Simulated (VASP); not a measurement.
# GW on CuI (Marshite): a test of the settings

How far does the GW correction to the gap of CuI (Marshite) depend on the settings? The starting structure is a measured crystal structure from the Crystallography Open Database. Cell and atoms stay as given.

Method: GW on LDA orbitals, with plane waves and PAW data sets made for GW, in VASP 6.6.1.

The database entry behind the starting cell differs from later determinations by our own check (about 0.15 % long (mineral sample)), so it need not match the best structure at ambient conditions.

## (1) The structure

The structure is cubic, space group F-43m (No. 216). Conventional cell: a = 6.063 Å, b = 6.063 Å, c = 6.063 Å, α = 90.00°, β = 90.00°, γ = 90.00°. Nearest to I lie 4 Cu at 2.63 Å. Nearest to Cu lie 4 I at 2.63 Å. Farther neighbours and most contacts between anions are not listed.

Structure file:

```cif
data_structure
_symmetry_space_group_name_H-M 'P 1'
_symmetry_Int_Tables_number 1
_cell_length_a 4.2872
_cell_length_b 4.2872
_cell_length_c 4.2872
_cell_angle_alpha 60.000
_cell_angle_beta 60.000
_cell_angle_gamma 60.000
_cell_volume 55.72
loop_
_atom_site_label
_atom_site_type_symbol
_atom_site_fract_x
_atom_site_fract_y
_atom_site_fract_z
_atom_site_occupancy
I1 I 0.00000 0.00000 0.00000 1
Cu2 Cu 0.75000 0.75000 0.75000 1
```

## (2) G0W0 (response cutoff 100 eV, 3×3×3 mesh)

It reads the orbitals and their derivatives (WAVECAR and WAVEDER) of a run with the empty bands, which follows a ground-state run; neither is shown.

Contents of INCAR:

```
SYSTEM = CuI
PREC = Accurate
ENCUT = 440
ISMEAR = 0
SIGMA = 0.01
LREAL = .FALSE.
GGA = CA
NBANDS = 128
ALGO = EVGW0
NELMGW = 1
ENCUTGW = 100
NOMEGA = 40
PRECFOCK = Fast
NBANDSGW = 20
LWAVE = .FALSE.
LCHARG = .FALSE.
```

Contents of POSCAR:

```
CuI
1.0
    0.0000000000      3.0315000000      3.0315000000
    3.0315000000      0.0000000000      3.0315000000
    3.0315000000      3.0315000000      0.0000000000
I Cu
1 1
Direct
    0.0000000000      0.0000000000      0.0000000000
    0.7500000000      0.7500000000      0.7500000000
```

Contents of KPOINTS:

```
Automatic mesh
0
Gamma
3 3 3
0 0 0
```

The projector-augmented-wave data sets are I_GW and Cu_GW (LDA family, release 64).

The run is started by

```console
mpirun -np 4 vasp_std
```

What it wrote:

```text
[banner, memory and clock lines left out]
running    4 mpi-ranks, on    1 nodes
 distrk:  each k-point on    4 cores,    1 groups
 distr:  one band on    1 cores,    4 groups

 POSCAR found type information on POSCAR I Cu
 POSCAR found :  2 types and       2 ions
|                                                                             |
|           W    W    AA    RRRRR   N    N  II  N    N   GGGG   !!!           |
|           W    W   A  A   R    R  NN   N  II  NN   N  G    G  !!!           |
|           W    W  A    A  R    R  N N  N  II  N N  N  G       !!!           |
|           W WW W  AAAAAA  RRRRR   N  N N  II  N  N N  G  GGG   !            |
|           WW  WW  A    A  R   R   N   NN  II  N   NN  G    G                |
|           W    W  A    A  R    R  N    N  II  N    N   GGGG   !!!           |
|                                                                             |
|     The default for ENCUTGWSOFT is different in this version of VASP.       |
|     please manually set ENCUTGWSOFT =100 in the INCAR file.                 |
|                                                                             |

 LDA part: xc-table for (Slater(with rela. corr.)+CA(PZ))
 , standard interpolation
 found WAVECAR, reading the header
 POSCAR, INCAR and KPOINTS ok, starting setup
 FFT: planning ... GRIDC
 FFT: planning ... GRID_SOFT
 FFT: planning ... GRID
 reading WAVECAR
 the WAVECAR file was read successfully
 initial charge from wavefunction
 available memory per node:    104.62 GB, setting MAXMEM to    107131

 The Fermi energy was updated, please check that it is located mid-gap
 values below the HOMO (VB) or above the LUMO (CB) will cause erroneous energies
 E-fermi :   4.1989

 calculate exact exchange contribution
 the WAVEDER file was read successfully
energies w=
    0.000    0.000    0.421    0.000    0.840    0.000    1.254    0.000
    1.660    0.000    2.059    0.000    2.449    0.000    2.830    0.000
    3.203    0.000    3.568    0.000    3.927    0.000    4.281    0.000
[... 3 lines left out ...]
    9.576    0.000   10.191    0.000   10.879    0.000   11.663    0.000
   12.568    0.000   13.631    0.000   14.906    0.000   16.471    0.000
   18.443    0.000   21.014    0.000   24.510    0.000   29.537    0.000
   37.370    0.000   51.213    0.000   82.075    0.000  209.696    0.000
 responsefunction array rank=     140
 LDA part: xc-table for (Slater(with rela. corr.)+CA(PZ))
 , standard interpolation

 min. memory requirement per mpi rank     90.7 MB, per node    362.7 MB

 allocating  10 responsefunctions rank=   140
 shmem allocating  40 responsefunctions rank=   140
 response function shared by NCSHMEM nodes    1
 Doing           10  frequencies on each core in blocks of           40
NQ=   1    0.0000    0.0000    0.0000,
|.........|.........|.........|.........|.........|.........|.........|.........
 performed         78000 updates of chi_q(r,r)
[... 10 lines left out ...]
|.........|.........|.........|.........|.........|.........|.........|.........
 performed        556000 updates of chi_q(r,r)
 total number of BLAS operations         75.93 Gflops
 resolving degeneracies of screened two electron integrals

 calculate QP shifts <psi_nk| G(iteration)W_0 |psi_nk>: iteration 1
 entering main loop
```

Elapsed: 5.2 s, on 4 MPI ranks of Intel Xeon 6975P-C (Granite Rapids), shared host; peak memory 0.6 GiB.

Lines that name or quote the potential files are left out of all logs, and their timing lines are given in words.

From OUTCAR (step 2):

```text
ion  position               nearest neighbor table
   1  0.000  0.000  0.000-   2 2.63   2 2.63   2 2.63   2 2.63
   2  0.750  0.750  0.750-   1 2.63   1 2.63   1 2.63   1 2.63

  LATTYP: Found a face centered cubic cell.
 ALAT       =     6.0630000000

 Subroutine GETGRP returns: Found 24 space group operations
 (whereof 24 operations were pure point group operations)

The static configuration has the point symmetry T_d .

 Found      4 irreducible k-points:

   k-points           NKPTS =      4   k-points in BZ     NKDIM =     27   number of bands    NBANDS=    128

   dimension x,y,z NGX =    30 NGY =   30 NGZ =   30
   dimension x,y,z NGXF=    60 NGYF=   60 NGZF=   60

   ENCUT  =  440.0 eV  32.34 Ry    5.69 a.u.   7.33  7.33  7.33*2*pi/ulx,y,z

   NELECT =      18.0000    total number of electrons

  energy-cutoff  :      440.00
  volume of cell :       55.72
      direct lattice vectors                 reciprocal lattice vectors
     0.000000000  3.031500000  3.031500000    -0.164934851  0.164934851  0.164934851
     3.031500000  0.000000000  3.031500000     0.164934851 -0.164934851  0.164934851
     3.031500000  3.031500000  0.000000000     0.164934851  0.164934851 -0.164934851

 k-points in reciprocal lattice and weights: Automatic mesh
   0.00000000  0.00000000  0.00000000       0.037
   0.33333333  0.00000000  0.00000000       0.296
   0.33333333  0.33333333  0.00000000       0.222
  -0.33333333  0.33333333  0.00000000       0.444

 E-fermi :   4.1989

 QP shifts <psi_nk| G(iteration)W_0 |psi_nk>: iteration 1
 for sc-GW calculations column KS-energies equals QP-energies in previous step
 and V_xc(KS)=  KS-energies - (<T + V_ion + V_H > + <T+V_H+V_ion>^1  + <V_x>^1)
 k-point   1 :       0.0000    0.0000    0.0000
  band No.  KS-energies  QP-energies   sigma(KS)   V_xc(KS)     V^pw_x(r,r')   Z            occupation Imag(sigma)
    ...
      6       1.7769       1.2189     -19.9771     -19.0912     -28.2687       0.6298       2.0000       0.3607
      7       3.7236       3.2294     -17.6912     -16.9858     -22.7807       0.7007       2.0000       0.2387
      8       3.7236       3.2294     -17.6912     -16.9858     -22.7807       0.7007       2.0000       0.2387
      9       3.7236       3.2294     -17.6912     -16.9858     -22.7807       0.7007       2.0000       0.2387
     10       4.6741       5.3938      -8.8502      -9.7848      -4.7450       0.7700       0.0000      -0.1065
     11       8.5776       9.0168      -9.0489      -9.6272      -4.6850       0.7595       0.0000      -0.1533
     12       8.5776       9.0168      -9.0489      -9.6272      -4.6850       0.7595       0.0000      -0.1533
     13       8.5776       9.0168      -9.0489      -9.6272      -4.6850       0.7595       0.0000      -0.1533
    ...

 k-point   2 :       0.3333    0.0000    0.0000
  band No.  KS-energies  QP-energies   sigma(KS)   V_xc(KS)     V^pw_x(r,r')   Z            occupation Imag(sigma)
    ...
      6       1.7786       1.2235     -19.9634     -19.0858     -28.2738       0.6326       2.0000       0.3632
      7       2.0808       1.5362     -19.6548     -18.8035     -27.5660       0.6399       2.0000       0.3494
      8       3.1649       2.6336     -17.6614     -16.8910     -23.1841       0.6897       2.0000       0.2546
      9       3.1649       2.6336     -17.6614     -16.8910     -23.1841       0.6897       2.0000       0.2546
     10       5.8441       6.4689      -9.2275     -10.0483      -5.1126       0.7612       0.0000      -0.1160
     11       9.1837       9.6221      -9.2470      -9.8268      -4.9173       0.7560       0.0000      -0.1708
     12       9.1837       9.6221      -9.2470      -9.8268      -4.9173       0.7560       0.0000      -0.1708
     13      10.0192      10.5052      -9.0248      -9.6673      -4.4959       0.7564       0.0000      -0.2110
    ...

 k-point   3 :       0.3333    0.3333    0.0000
  band No.  KS-energies  QP-energies   sigma(KS)   V_xc(KS)     V^pw_x(r,r')   Z            occupation Imag(sigma)
    ...
      6       1.8407       1.2856     -20.1387     -19.2614     -28.5121       0.6326       2.0000       0.3599
      7       2.2521       1.7356     -19.3099     -18.5147     -26.7267       0.6496       2.0000       0.3248
      8       2.4620       1.9004     -18.3918     -17.5444     -25.0931       0.6627       2.0000       0.3008
      9       2.4620       1.9004     -18.3918     -17.5444     -25.0931       0.6627       2.0000       0.3008
     10       6.5523       6.9342      -9.0088      -9.5074      -5.2473       0.7659       0.0000      -0.1220
     11       6.9271       7.4119      -9.7242     -10.3634      -5.9202       0.7586       0.0000      -0.1250
     12      11.1700      11.6849      -8.9948      -9.6745      -4.3896       0.7576       0.0000      -0.2405
     13      11.6016      12.1481      -9.6072     -10.3446      -4.6614       0.7412       0.0000      -0.2782
    ...

 k-point   4 :      -0.3333    0.3333    0.0000
  band No.  KS-energies  QP-energies   sigma(KS)   V_xc(KS)     V^pw_x(r,r')   Z            occupation Imag(sigma)
    ...
      6       1.7761       1.2252     -19.9586     -19.0835     -28.3028       0.6296       2.0000       0.3669
      7       2.0120       1.4623     -19.6783     -18.8152     -27.6890       0.6369       2.0000       0.3534
      8       2.0953       1.5436     -19.5412     -18.6829     -27.3061       0.6427       2.0000       0.3358
      9       2.5964       2.0369     -18.3093     -17.4733     -24.7960       0.6692       2.0000       0.2891
     10       6.9164       7.3872      -9.4878     -10.1059      -5.6367       0.7615       0.0000      -0.1261
     11       8.8682       9.4163      -9.6486     -10.3754      -5.2323       0.7541       0.0000      -0.1678
     12      10.7573      11.1761      -9.2036      -9.7537      -4.9438       0.7612       0.0000      -0.2046
     13      10.9083      11.4144      -9.2978      -9.9707      -4.5122       0.7521       0.0000      -0.2417
    ...
```

G0W0 (response cutoff 100 eV, 3×3×3 mesh): the quasiparticle gap on this mesh is 2.164 eV, +1.214 eV from the LDA gap on the same points, with 128 bands.

## (3) G0W0 (response cutoff 160 eV, 3×3×3 mesh)

It reads the orbitals and their derivatives (WAVECAR and WAVEDER) of a run with the empty bands, which follows a ground-state run; neither is shown.

INCAR, as its differences from that of step 2:

```diff
@@ -7,6 +7,6 @@
 GGA = CA
-NBANDS = 128
+NBANDS = 260
 ALGO = EVGW0
 NELMGW = 1
-ENCUTGW = 100
+ENCUTGW = 160
 NOMEGA = 40
```

POSCAR is that of step 2.

KPOINTS is that of step 2.

The run is started by

```console
mpirun -np 4 vasp_std
```

What it wrote:

```text
[banner, memory and clock lines left out]
running    4 mpi-ranks, on    1 nodes
[...]
|                                                                             |
|           W    W    AA    RRRRR   N    N  II  N    N   GGGG   !!!           |
|           W    W   A  A   R    R  NN   N  II  NN   N  G    G  !!!           |
|           W    W  A    A  R    R  N N  N  II  N N  N  G       !!!           |
|           W WW W  AAAAAA  RRRRR   N  N N  II  N  N N  G  GGG   !            |
|           WW  WW  A    A  R   R   N   NN  II  N   NN  G    G                |
|           W    W  A    A  R    R  N    N  II  N    N   GGGG   !!!           |
|                                                                             |
|     The default for ENCUTGWSOFT is different in this version of VASP.       |
|     please manually set ENCUTGWSOFT =160 in the INCAR file.                 |
|                                                                             |

 LDA part: xc-table for (Slater(with rela. corr.)+CA(PZ))
[...]
min. memory requirement per mpi rank    150.6 MB, per node    602.6 MB

 allocating  10 responsefunctions rank=   260
 shmem allocating  40 responsefunctions rank=   260
 response function shared by NCSHMEM nodes    1
 Doing           10  frequencies on each core in blocks of           40
NQ=   1    0.0000    0.0000    0.0000,
|.........|.........|.........|.........|.........|.........|.........|.........
 performed        163000 updates of chi_q(r,r)
[... 10 lines left out ...]
|.........|.........|.........|.........|.........|.........|.........|.........
 performed       1151000 updates of chi_q(r,r)
 total number of BLAS operations        594.39 Gflops
 resolving degeneracies of screened two electron integrals

 calculate QP shifts <psi_nk| G(iteration)W_0 |psi_nk>: iteration 1
 entering main loop
[key lines of the parts left out:]
E-fermi :   4.1989
```

Elapsed: 11 s, on 4 MPI ranks; peak memory 0.83 GiB; 42 s of CPU time.

Parts of OUTCAR (step 3):

```text
 QP shifts <psi_nk| G(iteration)W_0 |psi_nk>: iteration 1
 for sc-GW calculations column KS-energies equals QP-energies in previous step
 and V_xc(KS)=  KS-energies - (<T + V_ion + V_H > + <T+V_H+V_ion>^1  + <V_x>^1)
 k-point   1 :       0.0000    0.0000    0.0000
  band No.  KS-energies  QP-energies   sigma(KS)   V_xc(KS)     V^pw_x(r,r')   Z            occupation Imag(sigma)
    ...
      6       1.7769       1.2635     -19.9129     -19.0912     -28.2687       0.6248       2.0000       0.0399
      7       3.7236       3.1806     -17.7643     -16.9858     -22.7807       0.6975       2.0000      -0.0405
      8       3.7236       3.1806     -17.7643     -16.9858     -22.7807       0.6975       2.0000      -0.0405
      9       3.7236       3.1806     -17.7643     -16.9858     -22.7807       0.6975       2.0000      -0.0405
     10       4.6741       5.2304      -9.0579      -9.7848      -4.7450       0.7653       0.0000      -0.2708
     11       8.5776       8.9118      -9.1843      -9.6272      -4.6850       0.7546       0.0000      -0.2122
     12       8.5776       8.9118      -9.1843      -9.6272      -4.6850       0.7546       0.0000      -0.2122
     13       8.5776       8.9118      -9.1843      -9.6272      -4.6850       0.7546       0.0000      -0.2122
    ...

[... 1 part as in an earlier step ...]

[... 2 further parts left out ...]
[key lines of the parts left out:]
E-fermi :   4.1989
```

G0W0 (response cutoff 160 eV, 3×3×3 mesh): the quasiparticle gap on this mesh is 2.050 eV, +1.099 eV from the LDA gap on the same points, with 260 bands.

## (4) G0W0 (response cutoff 240 eV, 3×3×3 mesh)

It reads the orbitals and their derivatives (WAVECAR and WAVEDER) of a run with the empty bands, which follows a ground-state run; neither is shown.

INCAR, as its differences from that of step 3:

```diff
@@ -7,6 +7,6 @@
 GGA = CA
-NBANDS = 260
+NBANDS = 472
 ALGO = EVGW0
 NELMGW = 1
-ENCUTGW = 160
+ENCUTGW = 240
 NOMEGA = 40
```

POSCAR is that of step 3.

KPOINTS is that of step 3.

The run is started by

```console
mpirun -np 4 vasp_std
```

What it wrote:

```text
[banner, memory and clock lines left out]
running    4 mpi-ranks, on    1 nodes
[...]
|                                                                             |
|           W    W    AA    RRRRR   N    N  II  N    N   GGGG   !!!           |
|           W    W   A  A   R    R  NN   N  II  NN   N  G    G  !!!           |
|           W    W  A    A  R    R  N N  N  II  N N  N  G       !!!           |
|           W WW W  AAAAAA  RRRRR   N  N N  II  N  N N  G  GGG   !            |
|           WW  WW  A    A  R   R   N   NN  II  N   NN  G    G                |
|           W    W  A    A  R    R  N    N  II  N    N   GGGG   !!!           |
|                                                                             |
|     The default for ENCUTGWSOFT is different in this version of VASP.       |
|     please manually set ENCUTGWSOFT =240 in the INCAR file.                 |
|                                                                             |

 LDA part: xc-table for (Slater(with rela. corr.)+CA(PZ))
[...]
min. memory requirement per mpi rank    307.1 MB, per node   1228.4 MB

 allocating  10 responsefunctions rank=   472
 shmem allocating  40 responsefunctions rank=   472
 response function shared by NCSHMEM nodes    1
 Doing           10  frequencies on each core in blocks of           40
NQ=   1    0.0000    0.0000    0.0000,
|.........|.........|.........|.........|.........|.........|.........|.........
 performed        300000 updates of chi_q(r,r)
[... 10 lines left out ...]
|.........|.........|.........|.........|.........|.........|.........|.........
 performed       2106000 updates of chi_q(r,r)
 total number of BLAS operations       3680.82 Gflops
 resolving degeneracies of screened two electron integrals

 calculate QP shifts <psi_nk| G(iteration)W_0 |psi_nk>: iteration 1
 entering main loop
[key lines of the parts left out:]
E-fermi :   4.1989
```

The job ended after 31 s (4 MPI ranks; peak memory 1.5 GiB).

From OUTCAR (step 4):

```text
 QP shifts <psi_nk| G(iteration)W_0 |psi_nk>: iteration 1
 for sc-GW calculations column KS-energies equals QP-energies in previous step
 and V_xc(KS)=  KS-energies - (<T + V_ion + V_H > + <T+V_H+V_ion>^1  + <V_x>^1)
 k-point   1 :       0.0000    0.0000    0.0000
  band No.  KS-energies  QP-energies   sigma(KS)   V_xc(KS)     V^pw_x(r,r')   Z            occupation Imag(sigma)
    ...
      6       1.7769       1.1954     -20.0268     -19.0912     -28.2687       0.6214       2.0000      -0.2463
      7       3.7236       3.0799     -17.9119     -16.9858     -22.7807       0.6951       2.0000      -0.2443
      8       3.7236       3.0799     -17.9119     -16.9858     -22.7807       0.6951       2.0000      -0.2443
      9       3.7236       3.0799     -17.9119     -16.9858     -22.7807       0.6951       2.0000      -0.2443
     10       4.6741       5.0979      -9.2308      -9.7848      -4.7450       0.7648       0.0000      -0.3087
     11       8.5776       8.8433      -9.2741      -9.6272      -4.6850       0.7526       0.0000      -0.2856
     12       8.5776       8.8433      -9.2741      -9.6272      -4.6850       0.7526       0.0000      -0.2856
     13       8.5776       8.8433      -9.2741      -9.6272      -4.6850       0.7526       0.0000      -0.2856
    ...

[... 1 part as in an earlier step ...]

[... 2 further parts left out ...]
[key lines of the parts left out:]
E-fermi :   4.1989
```

G0W0 (response cutoff 240 eV, 3×3×3 mesh): the quasiparticle gap on this mesh is 2.018 eV, +1.067 eV from the LDA gap on the same points, with 472 bands.

## A fault in the set-up: too few frequencies

One setting of the run of step 2 needs a second look, although the log doesn't warn of it: the frequency grid. NOMEGA = 40 has to cover frequencies up to 210 eV, and near 10 eV its points are 0.62 eV apart. Unless CSHIFT is set, fewer frequencies also mean a wider broadening of the response, and a wide broadening shifts the quasiparticle levels.

The cure is more frequencies, with the end of the grid's dense part (OMEGAMAX) set by hand. CSHIFT is fixed as well, or the broadening would change with every grid. After a fresh ground state and empty bands, the GW step runs with these changes:

```diff
-NOMEGA = 40
+NOMEGA = 384
+MAXMEM = 1400
+OMEGAMAX = 30
+CSHIFT = 0.2
```

MAXMEM only caps each rank's memory. Started by `mpirun -np 4 vasp_std`, it gives these band edges in OUTCAR:

```text
 k-point   1 :       0.0000    0.0000    0.0000
  band No.  KS-energies  QP-energies   sigma(KS)   V_xc(KS)     V^pw_x(r,r')   Z            occupation Imag(sigma)
    ...
      9       3.7236       3.2895     -17.6188     -16.9858     -22.7807       0.6859       2.0000       0.0759
     10       4.6741       5.3403      -8.8862      -9.7848      -4.7450       0.7413       0.0000      -0.0610
```

All runs of the test:

| run | NOMEGA | OMEGAMAX (eV) | CSHIFT (eV) | spacing near 10 eV (eV) | gap (eV) | wall time |
| --- | --- | --- | --- | --- | --- | --- |
| first run | 40 | default | default | 0.62 | 2.164 | 5.2 s |
| the same again | 40 | default | default | 0.62 | 2.164 | 11 s |
| test | 192 | 30 | 0.4 | 0.30 | 2.123 | 16 s |
| test | 192 | 30 | 0.2 | 0.30 | 2.058 | 15 s |
| rerun | 384 | 30 | 0.2 | 0.15 | 2.051 | 20 s |
| test | 384 | 30 | 0.1 | 0.15 | 2.039 | 20 s |

Doubling the grid from 192 to 384 points moves the gap by 8 meV. Halving the broadening from 0.4 to 0.2 eV moves it by 65 meV, and halving it again by 11 meV. So the frequency integration is now good to about 0.04 eV. Differences are taken before rounding. The first run was on 4 MPI ranks of Intel Xeon 6975P-C (Granite Rapids), shared host. The new runs used another build of VASP 6.6.1, on 4 MPI ranks of AMD EPYC (Zen 3) in a virtual machine, shared host.

Each of these GW runs was repeated in this way:

| run | first gap (eV) | rerun (eV) | change (eV) | NOMEGA | last doubling (eV) | wall time, on various hosts |
| --- | --- | --- | --- | --- | --- | --- |
| G0W0 on LDA, 128 bands, ENCUTGW 100 eV (step 2) | 2.164 | 2.051 | -0.114 | 40 → 384 | -0.008 | 5.2 s (4 ranks) → 20 s (4 ranks) |
| G0W0 on LDA, 260 bands, ENCUTGW 160 eV (step 3) | 2.050 | 1.942 | -0.108 | 40 → 384 | 0.000 | 11 s (4 ranks) → 40 s (4 ranks) |
| G0W0 on LDA, 472 bands, ENCUTGW 240 eV (step 4) | 2.018 | 1.914 | -0.104 | 40 → 384 | +0.001 | 31 s (4 ranks) → 2.3 min (8 ranks) |

The coarse grids put every gap too high, by 0.10 to 0.11 eV. The reruns' values replace them. Differences between these gaps change by up to 0.010 eV. Anything else that rests on VASP's first quasiparticle levels still carries the first grid's error. Convergence in the bands, the response cutoff and the k mesh is a separate matter, which this test doesn't settle.

[end of part 1 of 2]

[Lines on the potential files, build, host, timing and source positions are cut from VASP's logs without a mark.]

[Logs are printed without paths, hosts, clocks, repeated set-up lines and the standing remarks that a program may print on its own settings, such as how far it seeks lower states.]

[Hosts, paths, dates, database ids (printed as entryN), source tags and the programs' standing remarks are cut or masked in the printed files.]
